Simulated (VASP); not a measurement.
# Ag (Fm-3m) in VASP: a series of runs, part 2 of 2

VASP 6.6.1.

### Step 4. Optical spectrum, BLYP (cell strained at random at fixed volume)

Contents of INCAR:

```
PREC = Accurate ; ENCUT = 500
EDIFF = 1E-6 ; ISMEAR = 0
SIGMA = 0.01 ; LREAL = F
LASPH = T ; NELM = 80
ALGO = Normal ; ISIF = 2
LWAVE = F ; LCHARG = F
GGA = B5 ; ALDAX = 1.0
AGGAX = 1.0 ; AGGAC = 1.0
ALDAC = 0.0 ; LOPTICS = T
NBANDS = 54 ; NEDOS = 1000
CSHIFT = 0.05
```

Contents of KPOINTS:

```
Automatic mesh
0
Gamma
  11 11 11
```

Contents of POSCAR:

```
Ag
1.0
   -0.0461030000      2.0572090000      2.0726950000
    2.0307820000      0.0052840000      2.0213070000
    2.0322150000      2.0072550000      0.0038510000
Ag
1
Direct
    0.0000000000      0.0000000000      0.0000000000
```

Potentials or basis: VASP PAW PBE potentials, release 54 (Ag).

Started as:

```
$ cat potpaw_PBE.54/Ag/POTCAR > POTCAR
$ mpirun -np 1 vasp_std > vasp.out
```

OUTCAR:

```text
PREC = Accurate
   ENCUT = 500
   EDIFF = 1E-6
   ISMEAR = 0
   LREAL = F
   LASPH = T
   NELM = 80
   ISIF = 2
   GGA = B5

 ion  position               nearest neighbor table
   1  0.000  0.000  0.000-

  LATTYP: Found a triclinic cell.
 ALAT       =     2.8652723152
 B/A-ratio  =     0.9919425550
 C/A-ratio  =     1.0193333218
 COS(alpha) =     0.0076091638
 COS(beta)  =     0.4907443631
 COS(gamma) =     0.4990902880

  Lattice vectors:

 A1 = (  -2.0307820000,  -0.0052840000,  -2.0213070000)
 A2 = (   0.0014330000,   2.0019710000,  -2.0174560000)
 A3 = (   0.0461030000,  -2.0572090000,  -2.0726950000)

Analysis of symmetry for initial positions (statically):
=====================================================================
 Subroutine PRICEL returns:
 Original cell was already a primitive cell.

 Routine SETGRP: Setting up the symmetry group for a
 triclinic supercell.

 Subroutine GETGRP returns: Found  2 space group operations
 (whereof  2 operations were pure point group operations)
 out of a pool of  2 trial point group operations.

The static configuration has the point symmetry S_2 .

[... 671 lines left out ...]
 -----------------------------------------------------------------------------------
      0.00000      0.00000      0.00000         0.000000      0.000000     -0.000000
 -----------------------------------------------------------------------------------
    total drift:                                0.000000      0.000000     -0.000000

  FREE ENERGIE OF THE ION-ELECTRON SYSTEM (eV)
  ---------------------------------------------------
  free  energy   TOTEN  =        -2.0144838067 eV

  energy  without entropy=       -2.0144627463  energy(sigma->0) =       -2.01447328

 electrical conductivity sigma (Mega S m-1) (frequency dependency in vasprun.xml)
  --------------------------------------------------------------------------------------
       0.672      -0.042      -0.036
      -0.042       0.111      -0.037
      -0.036      -0.037       0.114

  frequency dependent IMAGINARY DIELECTRIC FUNCTION (independent particle, no local field effects) density-density
     E(ev)      X         Y         Z        XY        YZ        ZX
  --------------------------------------------------------------------------------------------------------------
     0.00000     0.00000     0.00000     0.00000     0.00000     0.00000     0.00000
     1.34244     0.00000     0.00000     0.00000    -0.00000    -0.00001     0.00000
     2.68487     0.00000     0.00000     0.00000    -0.00000    -0.00000     0.00000
     4.02731     5.62759     5.42105     4.79124    -0.80078     0.56717    -0.05596
     5.36974     2.94546     2.54077     2.94887    -0.56085     0.12240    -0.44860
     6.71218     2.49700     1.47476     1.96173    -0.12025     0.13722    -0.20866
[... 92 lines left out ...]
   131.55866     0.00000     0.00000     0.00000    -0.00000    -0.00000     0.00000
   132.90110     0.00000     0.00000     0.00000    -0.00000    -0.00000     0.00000

  frequency dependent      REAL DIELECTRIC FUNCTION (independent particle, no local field effects) density-density
     E(ev)        X           Y           Z          XY          YZ          ZX
  --------------------------------------------------------------------------------------------------------------
     0.00000     4.76403     4.73649     4.74002    -0.27321     0.25661    -0.26635
     1.34244     5.02726     4.99702     5.00015    -0.33593     0.31605    -0.32708
     2.68487     6.82582     6.79041     6.78284    -1.07634     1.02155    -1.04105
     4.02731     4.27696     4.22552     4.54431    -0.02583     0.24906     0.34669
     5.36974     2.42698     2.37242     2.47354     0.49430    -0.27675     0.50968
     6.71218     1.46644     1.74333     1.48559     0.04571    -0.07581     0.11013
[... 92 lines left out ...]
   131.55866     0.93280     0.93285     0.93284     0.00017    -0.00016     0.00016
   132.90110     0.93439     0.93444     0.93442     0.00016    -0.00015     0.00016

  frequency dependent IMAGINARY DIELECTRIC FUNCTION (independent particle, no local field effects) current-current
     E(ev)      X         Y         Z        XY        YZ        ZX
  --------------------------------------------------------------------------------------------------------------
     0.00000     0.00000     0.00000     0.00000    -0.20009     0.18828    -0.19428
     1.34244     0.00000     0.00000     0.00000    -0.03017     0.02842    -0.02921
     2.68487     0.00000     0.00000     0.00000    -0.15903     0.15232    -0.15339
     4.02731     5.65779     5.37902     4.76971    -0.79624     0.60852    -0.26183
     5.36974     2.94390     2.55864     2.95345    -0.50976     0.18863    -0.35448
     6.71218     2.50027     1.47319     1.95780    -0.12819     0.09210    -0.18051
[... 92 lines left out ...]
   131.55866     0.00000     0.00000     0.00000     0.00000     0.00000    -0.00000
   132.90110     0.00000     0.00000     0.00000     0.00000     0.00000    -0.00000

  frequency dependent      REAL DIELECTRIC FUNCTION (independent particle, no local field effects) current-current
     E(ev)        X           Y           Z          XY          YZ          ZX
  --------------------------------------------------------------------------------------------------------------
     0.00000     4.76081     4.73237     4.73676    -0.26779     0.25210    -0.26006
     1.34244     5.02036     4.98926     4.99335    -0.32879     0.30963    -0.31881
     2.68487     6.80129     6.76584     6.75976    -1.05245     0.99816    -1.01455
     4.02731     4.14764     4.08109     4.41607    -0.01501     0.24151     0.34303
     5.36974     2.35975     2.30993     2.40862     0.49599    -0.28342     0.51512
     6.71218     1.42622     1.71758     1.45294     0.04481    -0.07555     0.11289
[... 92 lines left out ...]
   131.55866     0.93281     0.93286     0.93284     0.00016    -0.00015     0.00016
   132.90110     0.93439     0.93444     0.93443     0.00016    -0.00015     0.00016
```

OSZICAR:

```text
N       E                     dE             d eps       ncg     rms          rms(c)
DAV:   1     0.925230219237E+02    0.92523E+02   -0.29013E+03 72332   0.179E+02
DAV:   2     0.314408230682E+01   -0.89379E+02   -0.80091E+02 82778   0.838E+01
DAV:   3    -0.227211133514E+01   -0.54162E+01   -0.53430E+01 85754   0.202E+01
DAV:   4    -0.228019725859E+01   -0.80859E-02   -0.80848E-02 82062   0.729E-01
DAV:   5    -0.228019808594E+01   -0.82735E-06   -0.82880E-06 82592   0.841E-03    0.507E+00
DAV:   6    -0.202724429924E+01    0.25295E+00   -0.61933E-01 79764   0.197E+00    0.308E+00
DAV:   7    -0.201793823270E+01    0.93061E-02   -0.61467E-03 82920   0.196E-01    0.172E+00
DAV:   8    -0.201447190658E+01    0.34663E-02   -0.47595E-04 81814   0.472E-02    0.581E-02
DAV:   9    -0.201448077677E+01   -0.88702E-05   -0.77233E-06 81630   0.693E-03    0.170E-02
DAV:  10    -0.201448375710E+01   -0.29803E-05   -0.23557E-06 82596   0.392E-03    0.912E-04
DAV:  11    -0.201448380667E+01   -0.49565E-07   -0.11231E-08 49434   0.320E-04
   1 F= -.20144838E+01 E0= -.20144733E+01  d E =-.210603E-04
 imaginary and real dielectric function
```

Run time: 2.6 min. Hardware: 1 thread of Intel Xeon 6975P-C (Granite Rapids), shared host; peak memory 0.6 GiB.

What came out:

| Quantity | Value |
| --- | --- |
| Free energy | -2.0145 eV |
| Pressure | 12.5 GPa |
| Band gap on the k mesh | none (metal or under the smearing width) |

Stress tensor (GPa, compression positive):
```
12.41  0.91  0.88
 0.91 12.61 -1.34
 0.88 -1.34 12.41
```

Levels at points of the mesh, in eV from the Fermi level:
| k point | band 3 | band 4 | band 5 | band 6 | band 7 | band 8 | band 9 | band 10 |
| --- | --- | --- | --- | --- | --- | --- | --- | --- |
| (0.00, 0.00, 0.00) | -5.17 | -5.10 | -4.19 | -4.12 | 15.90 | 18.61 | 19.68 | 19.86 |

Dielectric function (mean over the directions given):
```
energy (eV)  real part  imaginary part
       0.27       4.76            0.00
       1.21       4.95            0.00
       2.28       5.80            0.00
       3.36       5.99            3.81
       4.30       4.01            2.05
       5.37       2.42            2.81
       6.44       1.73            2.83
       7.38       1.66            2.13
       8.46       2.71            2.72
       9.53       1.99            1.07
      10.47       2.05            2.29
      11.54       1.92            1.58
      12.62       1.93            1.84
      13.56       1.82            1.90
      14.63       1.07            1.70
      15.71       0.87            1.52
      16.65       1.16            1.33
      17.72       1.12            0.97
      18.79       1.08            0.83
      19.87       1.77            1.20
```

Caveat: spectra need much finer meshes, so this one isn't converged; these spectra lack excitons; the intraband (Drude) part of a metal's response may be missing; the PAW data sets were made with another functional, which shifts forces and pressure a little.

### Step 5. Band structure, TB-mBJ

Contents of POSCAR:

```
Ag
1.0
    0.0000000000      2.0427500000      2.0427500000
    2.0427500000      0.0000000000      2.0427500000
    2.0427500000      2.0427500000      0.0000000000
Ag
1
Direct
    0.0000000000      0.0000000000      0.0000000000
```

Contents of INCAR.step1:

```
SYSTEM = Ag
PREC = Accurate
ENCUT = 520
EDIFF = 1E-5
ISMEAR = -1
SIGMA = 0.05
LREAL = .FALSE.
LASPH = .TRUE.
NELM = 80
ALGO = Normal
ISIF = 2
LWAVE = .TRUE.
LCHARG = .FALSE.
LMAXMIX = 4
NBANDS = 12
GGA = PE
```

Contents of INCAR.step2:

```
SYSTEM = Ag
PREC = Accurate
ENCUT = 520
EDIFF = 1E-7
ISMEAR = -1
SIGMA = 0.05
LREAL = .FALSE.
LASPH = .TRUE.
NELM = 80
ALGO = Normal
ISIF = 2
LWAVE = .FALSE.
LCHARG = .FALSE.
LMAXMIX = 4
METAGGA = MBJ
NBANDS = 12
ISTART = 1
```

Contents of KPOINTS:

```
regular mesh
0
G
  11 11 11
  0 0 0
```

Contents of KPOINTS_OPT:

```
path GXWKGLUWLK,UX
15
line-mode
reciprocal
 0.0000000000  0.0000000000  0.0000000000  G
 0.5000000000  0.0000000000  0.5000000000  X

 0.5000000000  0.0000000000  0.5000000000  X
 0.5000000000  0.2500000000  0.7500000000  W

 0.5000000000  0.2500000000  0.7500000000  W
 0.3750000000  0.3750000000  0.7500000000  K

 0.3750000000  0.3750000000  0.7500000000  K
 0.0000000000  0.0000000000  0.0000000000  G

 0.0000000000  0.0000000000  0.0000000000  G
 0.5000000000  0.5000000000  0.5000000000  L

 0.5000000000  0.5000000000  0.5000000000  L
 0.6250000000  0.2500000000  0.6250000000  U

 0.6250000000  0.2500000000  0.6250000000  U
 0.5000000000  0.2500000000  0.7500000000  W

 0.5000000000  0.2500000000  0.7500000000  W
 0.5000000000  0.5000000000  0.5000000000  L

 0.5000000000  0.5000000000  0.5000000000  L
 0.3750000000  0.3750000000  0.7500000000  K

 0.6250000000  0.2500000000  0.6250000000  U
 0.5000000000  0.0000000000  0.5000000000  X
```

Potentials or basis: VASP PAW PBE potentials, release 64 (Ag).

Started as:

```
$ cat potpaw_PBE.64/Ag/POTCAR > POTCAR
$ cp INCAR.step1 INCAR
$ mpirun -np 1 vasp_std > vasp.out
$ cp INCAR.step2 INCAR
$ mpirun -np 1 vasp_std > vasp.out
```

Wall time 35 s (1 thread of Intel Xeon Platinum 8488C (Sapphire Rapids), shared host); peak memory 0.16 GiB.

It converged, with:

* Band gap along the path: none (metal or under the smearing width)

Levels at the corners of the path, in eV from the Fermi level:
| point | band 1 | band 2 | band 3 | band 4 | band 5 | band 6 | band 7 | band 8 | band 9 | band 10 |
| --- | --- | --- | --- | --- | --- | --- | --- | --- | --- | --- |
| Γ | -7.85 | -5.62 | -5.62 | -5.62 | -4.67 | -4.67 | 15.42 | 19.13 | 19.13 | 19.13 |
| X | -7.14 | -7.03 | -3.95 | -3.70 | -3.70 | 1.57 | 6.39 | 10.54 | 10.54 | 16.78 |
| X | -7.14 | -7.03 | -3.95 | -3.70 | -3.70 | 1.57 | 6.39 | 10.54 | 10.54 | 16.78 |
| W | -6.43 | -5.83 | -5.83 | -4.65 | -3.70 | 5.78 | 5.78 | 6.83 | 7.77 | 22.24 |
| W | -6.43 | -5.83 | -5.83 | -4.65 | -3.70 | 5.78 | 5.78 | 6.83 | 7.77 | 22.24 |
| K | -6.74 | -6.31 | -4.87 | -4.45 | -3.97 | 4.11 | 5.06 | 6.80 | 12.63 | 16.39 |
| K | -6.74 | -6.31 | -4.87 | -4.45 | -3.97 | 4.11 | 5.06 | 6.80 | 12.63 | 16.39 |
| Γ | -7.85 | -5.62 | -5.62 | -5.62 | -4.67 | -4.67 | 15.42 | 19.13 | 19.13 | 19.13 |
| Γ | -7.85 | -5.62 | -5.62 | -5.62 | -4.67 | -4.67 | 15.42 | 19.13 | 19.13 | 19.13 |
| L | -7.01 | -5.65 | -5.65 | -3.91 | -3.91 | -0.50 | 3.26 | 14.65 | 17.69 | 17.69 |
| L | -7.01 | -5.65 | -5.65 | -3.91 | -3.91 | -0.50 | 3.26 | 14.65 | 17.69 | 17.69 |
| U | -6.74 | -6.31 | -4.87 | -4.45 | -3.97 | 4.11 | 5.06 | 6.80 | 12.63 | 16.39 |
| U | -6.74 | -6.31 | -4.87 | -4.45 | -3.97 | 4.11 | 5.06 | 6.80 | 12.63 | 16.39 |
| W | -6.43 | -5.83 | -5.83 | -4.65 | -3.70 | 5.78 | 5.78 | 6.83 | 7.77 | 22.24 |
| W | -6.43 | -5.83 | -5.83 | -4.65 | -3.70 | 5.78 | 5.78 | 6.83 | 7.77 | 22.24 |
| L | -7.01 | -5.65 | -5.65 | -3.91 | -3.91 | -0.50 | 3.26 | 14.65 | 17.69 | 17.69 |
| L | -7.01 | -5.65 | -5.65 | -3.91 | -3.91 | -0.50 | 3.26 | 14.65 | 17.69 | 17.69 |
| K | -6.74 | -6.31 | -4.87 | -4.45 | -3.97 | 4.11 | 5.06 | 6.80 | 12.63 | 16.39 |
| U | -6.74 | -6.31 | -4.87 | -4.45 | -3.97 | 4.11 | 5.06 | 6.80 | 12.63 | 16.39 |
| X | -7.14 | -7.03 | -3.95 | -3.70 | -3.70 | 1.57 | 6.39 | 10.54 | 10.54 | 16.78 |

Caveat: the PAW data sets were made with another functional, which shifts forces and pressure a little.

### Step 6. Band structure, TB-mBJ, spin-orbit coupling, no magnetisation

POSCAR is that of step 5.

Contents of INCAR.step1:

```
SYSTEM = Ag
PREC     = Accurate       ! precision mode
ENCUT    = 520            ! plane-wave cutoff, eV
EDIFF    = 1E-5           ! SCF threshold, eV
ISMEAR   = -1             ! smearing method
SIGMA    = 0.05           ! smearing width, eV
LREAL    = .FALSE.        ! projectors in reciprocal space
LASPH    = .TRUE.         ! aspherical terms in the spheres
NELM     = 100            ! most SCF steps
ALGO     = Normal         ! electronic algorithm
ISIF     = 2              ! what is computed and relaxed
LWAVE    = .TRUE.         ! write WAVECAR
LCHARG   = .FALSE.        ! write CHGCAR
MAGMOM   = 0 0 0          ! initial moments
LORBIT   = 11             ! projections on sites
LSORBIT  = .TRUE.         ! spin-orbit coupling
GGA_COMPAT= .FALSE.      
LMAXMIX  = 4              ! l up to which the mixer works
GGA      = PE             ! functional
```

Contents of INCAR.step2:

```
SYSTEM = Ag
PREC     = Accurate       ! precision mode
ENCUT    = 520            ! plane-wave cutoff, eV
EDIFF    = 1E-6           ! SCF threshold, eV
ISMEAR   = -1             ! smearing method
SIGMA    = 0.05           ! smearing width, eV
LREAL    = .FALSE.        ! projectors in reciprocal space
LASPH    = .TRUE.         ! aspherical terms in the spheres
NELM     = 100            ! most SCF steps
ALGO     = Normal         ! electronic algorithm
ISIF     = 2              ! what is computed and relaxed
LWAVE    = .FALSE.        ! write WAVECAR
LCHARG   = .FALSE.        ! write CHGCAR
MAGMOM   = 0 0 0          ! initial moments
LORBIT   = 11             ! projections on sites
LSORBIT  = .TRUE.         ! spin-orbit coupling
GGA_COMPAT= .FALSE.      
LMAXMIX  = 4              ! l up to which the mixer works
METAGGA  = MBJ            ! meta-GGA
ISTART   = 1
```

Contents of KPOINTS:

```
Automatic mesh
0
G
  8 8 8
  0 0 0
```

Changes to KPOINTS_OPT since step 5:

```diff
@@ -1,3 +1,3 @@
 path GXWKGLUWLK,UX
-15
+10
 line-mode
```

Potentials or basis: VASP PAW PBE potentials, release 64 (Ag).

Started as:

```
$ cat potpaw_PBE.64/Ag/POTCAR > POTCAR
$ cp INCAR.step1 INCAR
$ mpirun -np 1 vasp_ncl > vasp.out
$ cp INCAR.step2 INCAR
$ mpirun -np 1 vasp_ncl > vasp.out
```

Run time: 75 s. Hardware: 1 thread of Intel Xeon Platinum 8488C (Sapphire Rapids), shared host; peak memory 0.21 GiB.

The run converged. Its results:

- Valence electrons inside the program's atomic spheres: Ag 9.84

Caveat: the PAW data sets were made with another functional, which shifts forces and pressure a little.

### Step 7. For comparison

An earlier run on the cell as given: functional PBEsol; potentials or basis VASP PAW PBE potentials, release 64 (Ag); cutoff 520 eV; k mesh 11 × 11 × 11; occupations fermi-dirac, width 0.05 eV; no spin polarisation.

- Pressure: -3.1 GPa
- Band gap on the k mesh: none (metal or under the smearing width)

### Step 8. Overview

```csv
task,level,potentials or basis,spin,U,cell,k mesh,cutoff (eV),smearing,LDAUTYPE,hund's J,ladder,gap on the mesh (eV),pressure (GPa)
band structure,MS2,"VASP PAW PBE potentials, release 64 (Ag)",off,-,as given,11 × 11 × 11,520,fermi-dirac 0.05 eV,-,-,-,-,-1.9
band structure,RPBE+D3+U,"VASP PAW PBE potentials, release 64 (Ag)",off,"Ag d U = 6.2 eV, J = 0.5 eV",as given,11 × 11 × 11,520,methfessel-paxton 0.2 eV,2,0.5,-,-,3.6
optical spectrum,BLYP,"VASP PAW PBE potentials, release 54 (Ag)",off,-,cell strained at random at fixed volume,11 × 11 × 11,500,gaussian 0.01 eV,-,-,-,none,12.5
band structure,TB-mBJ,"VASP PAW PBE potentials, release 64 (Ag)",off,-,as given,11 × 11 × 11,520,fermi-dirac 0.05 eV,-,-,-,-,-
band structure,TB-mBJ,"VASP PAW PBE potentials, release 64 (Ag)","SOC, no magnetisation",-,as given,8 × 8 × 8,520,fermi-dirac 0.05 eV,-,-,-,-,-
single point,PBEsol,"VASP PAW PBE potentials, release 64 (Ag)",off,-,as given,11 × 11 × 11,520,fermi-dirac 0.05 eV,-,-,free,none,-3.1
```

Caveats: the PAW data sets were made with another functional, which shifts forces and pressure a little; U without spin polarisation on a metal has little footing (some runs); pairwise dispersion overbinds metals, which lowers pressure and volume (some runs); the U is typed as a test and isn't derived for this compound (some runs); spectra need much finer meshes, so this one isn't converged (some runs); these spectra lack excitons (some runs); the intraband (Drude) part of a metal's response may be missing (some runs).

Total energies depend on the potentials used, so only differences within one code and one set of settings carry meaning.

Follow-up:

There is a warning in the output of one of the VASP runs behind these results (Ag, BLYP, 11×11×11 mesh):

```
You are using a small complex shift. This can yield unreliable
results when the Kramers-Kronig relation is used for systems with
spin-orbit interactions.
Please increase CSHIFT in the INCAR file.
```

CSHIFT = 0.05 is the broadening in the Kramers–Kronig transform that gives the real part of the dielectric function. A very small value can make that transform unreliable, so it is worth a check.

So the calculation was run again with this line in the INCAR, and nothing else changed:

```
CSHIFT = 0.1
```

The warning no longer appears.

|  | first run | second run |
| --- | --- | --- |
| real part of the dielectric function at zero frequency, mean of the diagonal | 4.75 | 4.75 |

The value at zero frequency hardly moves. The peaks, which a larger CSHIFT broadens, aren't compared here.

Both runs used VASP 6.6.1, the later one in a build with local bug fixes. The second took 5.5 min on one core of an Intel Xeon Platinum 8259CL, on a shared host.
